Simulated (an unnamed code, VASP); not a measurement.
# Cross-check of SnS between VASP and the unnamed code, part 2 of 2

One calculation is typed for both programs; each brings its own data sets. How far apart do they land? Of the first pair: The structure shown is the start of the unnamed-code relaxation below; VASP solves that cell, so the two are compared at the walk's first step.

VASP 6.6.1 and the unnamed code.

So far: The structure; the unnamed code: relaxation, PBE; VASP: single point, PBE, start cell, pair 1.

### 3. VASP: single point, PBE, start cell, pair 1 (continued)

Level of this step: PBE; plane waves and PAW (Sn_d, S) (VASP).

Numbers of over 12 decimals in the logs are rounded to 6 here.

OUTCAR, selected parts (step 3):

```text
ion  position               nearest neighbor table
   1  0.000  0.000  0.368-   3 2.63   4 2.67   4 2.67
   2  0.500  0.500  0.270-   4 2.63   3 2.67   3 2.67
   3  0.099  0.000  0.281-   1 2.63   2 2.67   2 2.67
   4  0.599  0.500  0.357-   2 2.63   1 2.67   1 2.67

  LATTYP: Found a simple orthorhombic cell.
 ALAT       =     3.9870000000
 B/A-ratio  =     1.0870328568
 C/A-ratio  =     7.4368898921

 Subroutine GETGRP returns: Found  4 space group operations
 (whereof  2 operations were pure point group operations)

The static configuration has the point symmetry C_1h.
 The point group associated with its full space group is C_2v.

 Found     16 irreducible k-points:

   k-points           NKPTS =     16   k-points in BZ     NKDIM =     16   number of bands    NBANDS=     26

   dimension x,y,z NGX =    28 NGY =   28 NGZ =  196
   dimension x,y,z NGXF=    56 NGYF=   56 NGZF=  392

   ENCUT  =  400.0 eV  29.40 Ry    5.42 a.u.   7.07  6.50 48.35*2*pi/ulx,y,z

   NELECT =      40.0000    total number of electrons

 k-points in reciprocal lattice and weights: Automatic mesh
   0.00000000  0.00000000  0.00000000       0.024
   0.16666667  0.00000000  0.00000000       0.048
   0.33333333  0.00000000  0.00000000       0.048
   0.50000000  0.00000000  0.00000000       0.024
   0.00000000  0.14285714  0.00000000       0.048
   0.16666667  0.14285714  0.00000000       0.095
   0.33333333  0.14285714  0.00000000       0.095
   0.50000000  0.14285714  0.00000000       0.048
   0.00000000  0.28571429  0.00000000       0.048
[...]
0.33333333  0.42857143  0.00000000       0.095
   0.50000000  0.42857143  0.00000000       0.048

 dipolmoment           0.000000      0.000000     -0.000000 electrons x Angstroem

 average (electrostatic) potential at core
       1-109.1657       2-109.1657       3 -93.6315       4 -93.6315

 E-fermi :  -1.8863

 k-point     1 :       0.0000    0.0000    0.0000
  band No.  band energies     occupation
    ...
     16      -5.7330      2.00000
     17      -5.5858      2.00000
     18      -4.3976      2.00000
     19      -4.3401      2.00000
     20      -2.7130      2.00000
     21      -1.0760      0.00000
     22       0.6016      0.00000
     23       1.0836      0.00000
     24       1.3709      0.00000
     25       1.9812      0.00000
    ...

 k-point     2 :       0.1667    0.0000    0.0000
  band No.  band energies     occupation
    ...
     16      -5.4326      2.00000
     17      -5.3260      2.00000
     18      -4.3451      2.00000
     19      -3.6786      2.00000
     20      -2.9605      2.00000
     21      -0.8058      0.00000
     22       0.4299      0.00000
     23       0.7317      0.00000
     24       1.4206      0.00000
     25       1.5767      0.00000
    ...

 k-point     3 :       0.3333    0.0000    0.0000
  band No.  band energies     occupation
    ...
     16      -5.0264      2.00000
     17      -4.7115      2.00000
     18      -4.3135      2.00000
     19      -3.3533      2.00000
     20      -2.7067      2.00000
     21      -0.7374      0.00000
     22      -0.1355      0.00000
     23       0.4118      0.00000
     24       0.7792      0.00000
     25       1.5911      0.00000
    ...

  Total        1.1410082      1.2160561     -0.3601520      0.0000000      0.0000000      0.0000000
  in kB        3.5680146      3.8026947     -1.1262213      0.0000000      0.0000000      0.0000000
  external PRESSURE =       2.0814960 kB  Pullay stress =       0.0000000 kB

  energy-cutoff  :      400.00
  volume of cell :      512.36
      direct lattice vectors                 reciprocal lattice vectors
     4.334000000  0.000000000  0.000000000     0.230733733  0.000000000  0.000000000
     0.000000000  3.987000000  0.000000000     0.000000000  0.250815149  0.000000000
     0.000000000  0.000000000 29.650880000     0.000000000  0.000000000  0.033725812

 POSITION                                       TOTAL-FORCE (eV/Angst)
 -----------------------------------------------------------------------------------
      0.00000      0.00000     10.92544         0.197556      0.000000     -0.027240
      2.16700      1.99350      8.00000         0.197556      0.000000      0.027240
      0.42950      0.00000      8.33376        -0.197556      0.000000      0.108248
      2.59650      1.99350     10.59168        -0.197556      0.000000     -0.108248
 -----------------------------------------------------------------------------------
    total drift:                                0.000061      0.000000     -0.000042

  FREE ENERGIE OF THE ION-ELECTRON SYSTEM (eV)
  ---------------------------------------------------
  free  energy   TOTEN  =       -17.5255559463 eV

  energy  without entropy=      -17.5255559264  energy(sigma->0) =      -17.52555594

 vacuum level on the upper side and lower side of the slab         1.987         1.987

 total charge
# of ion       s       p       d       tot
------------------------------------------
    1        1.357   0.738   9.997  12.092
    2        1.357   0.738   9.997  12.092
    3        1.351   2.351   0.000   3.702
    4        1.351   2.351   0.000   3.702
--------------------------------------------------
tot          5.415   6.177  19.995  31.587

[... 3 further parts left out ...]
```

The gap is read on the k-mesh alone, so it is an upper bound where the band edges lie off the mesh.

### 4. Differences

Known differences besides the potentials themselves: the unnamed code cuts the interaction across the vacuum, VASP repeats the sheet with a dipole correction (LDIPOL); the cutoff is 420 eV in the unnamed code and 400 eV in VASP. Total energies have different zeros and are not compared.

Forces (eV/Å; atoms numbered as in POSCAR):

| atom | unnamed code x, y, z | VASP x, y, z |
| --- | --- | --- |
| Sn1 | 0.191, 0.000, -0.027 | 0.198, 0.000, -0.027 |
| Sn2 | 0.191, 0.000, 0.027 | 0.198, 0.000, 0.027 |
| S3 | -0.191, 0.000, 0.111 | -0.198, 0.000, 0.108 |
| S4 | -0.191, 0.000, -0.111 | -0.198, 0.000, -0.108 |

The forces differ by 3.7 meV/Å r.m.s., which is 3.0 % of the r.m.s. force of 0.123 eV/Å (both taken over all components). Where the cell holds vacuum, a pressure given here is an average over it and none of the material.

### 5. The unnamed code: relaxation, PBE

This run makes the geometry at which the two programs are then compared.

The structure compared here is the end of the unnamed-code relaxation.

This is the run of step 2 again, met here at its other cell.

### 6. VASP: single point, PBE, relaxed cell, pair 2

The same cell, functional, mesh and smearing now go to VASP, with its own data sets.

Contents of INCAR:

```
SYSTEM = SnS
PREC = Accurate
ENCUT = 400
EDIFF = 1E-06
NELM = 120
ISMEAR = -1
SIGMA = 0.05
LREAL = .FALSE.
ALGO = Normal
GGA = PE
NBANDS = 26
LORBIT = 11
LWAVE = .FALSE.
LCHARG = .FALSE.
ISIF = 2
LDIPOL = .TRUE.
IDIPOL = 3
DIPOL = 0.5 0.5 0.319
LVHAR = .TRUE.
LASPH = .TRUE.
GGA_COMPAT = .FALSE.
EFERMI = MIDGAP
NELMDL = -8
KPAR = 2
```

Contents of POSCAR:

```
SnS
1.0
    4.3332099890      0.0000000000      0.0000000000
    0.0000000000      4.0664074437      0.0000000000
    0.0000000000      0.0000000000     29.6508800199
Sn S
2 2
Direct
    0.0078833684      0.0000000000      0.3672821306
    0.5078833684      0.5000000000      0.2709936976
    0.0912166316      0.0000000000      0.2806811898
    0.5912166316      0.5000000000      0.3575946384
```

Contents of KPOINTS:

```
Automatic mesh
0
Gamma
6 7 1
0 0 0
```

Potentials, in the order of the species: Sn_d and S (PBE family, release 64).

Started as:

```console
> mpirun -np 2 vasp_std
```

Log:

```text
[... set-up lines as in an earlier step ...]
 entering main loop
       N       E                     dE             d eps       ncg     rms          rms(c)
DAV:   1     0.251267338113E+03    0.25127E+03   -0.15593E+04  1088   0.991E+02
DAV:   2     0.162322670796E+02   -0.23504E+03   -0.23167E+03   992   0.250E+02
DAV:   3    -0.175014991203E+02   -0.33734E+02   -0.33560E+02  1150   0.105E+02
DAV:   4    -0.184025804263E+02   -0.90108E+00   -0.89725E+00   932   0.216E+01
[...]
DAV:  24    -0.175506716884E+02   -0.87168E-05   -0.30539E-07   716   0.134E-03    0.794E-04
DAV:  25    -0.175506741896E+02   -0.25011E-05   -0.71428E-08   774   0.870E-04    0.167E-04
DAV:  26    -0.175506751802E+02   -0.99065E-06   -0.12317E-08   622   0.432E-04
   1 F= -.17550675E+02 E0= -.17550675E+02  d E =-.180582E-07
```

OUTCAR, selected parts (step 6):

```text
  Total       -0.0595611     -0.0005577     -0.0370447      0.0000000      0.0000000      0.0000000
  in kB       -0.1826480     -0.0017101     -0.1136001      0.0000000      0.0000000      0.0000000
  external PRESSURE =      -0.0993194 kB  Pullay stress =       0.0000000 kB

 POSITION                                       TOTAL-FORCE (eV/Angst)
 -----------------------------------------------------------------------------------
      0.03416      0.00000     10.89024         0.004758      0.000000     -0.001738
      2.20077      2.03320      8.03520         0.004758      0.000000      0.001738
      0.39526      0.00000      8.32244        -0.004758      0.000000     -0.002073
      2.56187      2.03320     10.60300        -0.004758      0.000000      0.002073
 -----------------------------------------------------------------------------------
    total drift:                               -0.000358      0.000000     -0.000206

  FREE ENERGIE OF THE ION-ELECTRON SYSTEM (eV)
  ---------------------------------------------------
  free  energy   TOTEN  =       -17.5506751802 eV

  energy  without entropy=      -17.5506751621  energy(sigma->0) =      -17.55067517

[... 1 part as in an earlier step ...]

[... 2 further parts left out ...]
[key lines of the parts left out:]
E-fermi :  -1.9987
```

### 7. Comparison

Both answers:

| quantity | unnamed code | VASP | difference |
| --- | --- | --- | --- |
| gap on the k mesh (eV) | 1.621 | 1.620 | +0.001 |

The largest component of a force difference here is 5 meV/Å. A gap on the mesh is an upper bound, since the band edges may lie between its points. Where the cell holds vacuum, a pressure given here is an average over it and none of the material.

### 8. Results

* r.m.s. force difference (single point, PBE, start cell, pair 1): 3.7 meV/Å
* difference in gap on the k mesh (single point, PBE, relaxed cell, pair 2): 9.3e-4 eV

The r.m.s. force difference is 3.7 meV/Å (single point, PBE, start cell, pair 1), within the 12 meV/Å picked in this series as the mark of a large difference. 1 further pair of this series is not shown here. How closely two codes agree says nothing of how well the functional describes the real material.

[Lines on the potential files, build, host, timing and source positions are cut from VASP's logs without a mark.]

[Logs are printed without paths, hosts, clocks, repeated set-up lines and the standing remarks that a program may print on its own settings, such as how far it seeks lower states.]

[Hosts, paths, dates, database ids (printed as entryN), source tags and the programs' standing remarks are cut or masked in the printed files.]

[VASP runs that did not converge can be left out without a line of their own.]
